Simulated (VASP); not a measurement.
Runs of VASP 6.6.1 on HfTaO3. It takes space group Pm-3m (No. 221, cubic). Conventional cell: a = 3.961 Å, b = 3.961 Å, c = 3.961 Å, α = 90.00°, β = 90.00°, γ = 90.00°. Hf (site symmetry m-3m) has 12 O at 2.80 Å as nearest neighbours. Ta (site symmetry m-3m) is surrounded by 6 O at 1.98 Å. O (site symmetry 4/mmm) is surrounded by 2 Ta at 1.98 Å. The cell comes from a database or a generator and needn't be the stable form of this composition.

| task | cell | k mesh | cutoff (eV) | smearing | gap on the mesh (eV) | pressure (GPa) | relaxed volume (Å³/atom) |
| --- | --- | --- | --- | --- | --- | --- | --- |
| relaxation of cell and atoms | relaxed | 10 × 10 × 10 | 600 | gaussian 0.1 eV | - | 0.0 | (a) |
| relaxation of cell and atoms | relaxed | 6 × 6 × 6 | 600 | gaussian 0.1 eV | - | -0.1 | 12.43 |
| single point | Pm-3m, 12.43 Å³/atom | 6 × 6 × 6 | 520 | gaussian 0.1 eV | none | -0.5 | - |
| single point | Pm-3m, 12.44 Å³/atom | 10 × 10 × 10 | 520 | gaussian 0.1 eV | none | 0.0 | - |
| single point | Pm-3m, 12.46 Å³/atom | 10 × 10 × 10 | 520 | fermi-dirac 0.15 eV | none | 0.1 | - |

Alike in all rows: level PBEsol; potentials or basis VASP PAW PBE potentials, release 64 (Hf_pv, Ta_pv, O); no spin polarisation.

Task: Fill in the values left out.

Result: (a) 12.46.

Caveats: the PAW data sets were made with another functional, which shifts forces and pressure a little; an odd number of electrons without spin polarisation forces a metal (some runs); a magnetic or distorted state may lie lower (some runs); the bands computed are all filled at some k points, so no gap is given (some runs).

A k mesh can miss the band edges, and the runs leave out spin-orbit coupling on Hf, Ta.

A gap of «none» marks a metal or a gap under the smearing width.

Wall times with 5 atoms in the input: PBEsol single point (3 runs), 20 to 64 s each; PBEsol cell relaxation (2 runs), 1.7 to 5.8 min each. They ran on one MPI rank of AMD EPYC 9R14 (Zen 4). Launch command: `mpirun -np 1 vasp_std > vasp.out`. This isn't a like-for-like benchmark. The hosts were shared, so the times are rough.

A second look at the settings:

There is a warning in the output of some of the VASP runs behind these results:

```
Your highest band is occupied at some k-points! Unless you are
performing a calculation for an insulator or semiconductor, without
unoccupied bands, you have included TOO FEW BANDS!! Please increase
the parameter NBANDS in file INCAR to ensure that the highest band
is unoccupied at all k-points. It is always recommended to include
a few unoccupied bands to accelerate the convergence of
molecular-dynamics runs (even for insulators or semiconductors),
since the presence of unoccupied bands improves wavefunction
prediction and helps to suppress 'band-crossings'.
```

With so few bands the highest one wasn't always empty. A run without an empty band can't tell whether further states should be occupied, and if they should, its results are off.

Each run in the table below was done again with the change shown and all else as before. The warning no longer appears. No other runs are compared here.

| run | change | quantity | first run | second run |
| --- | --- | --- | --- | --- |
| HfTaO3, PBEsol, 10×10×10 mesh | NBANDS default → 33 | relaxed volume per atom (Å³) | 12.46 | 12.43 |
| HfTaO3, PBEsol, 6×6×6 mesh | NBANDS default → 33 | relaxed volume per atom (Å³) | 12.43 | 12.40 |

The values in the table hardly move, which could only be known by checking.

All runs used VASP 6.6.1, the later ones in a build with local bug fixes that don't change this comparison. The second runs took 98 s to 102 s each on one core of an Intel Xeon, on a shared host.
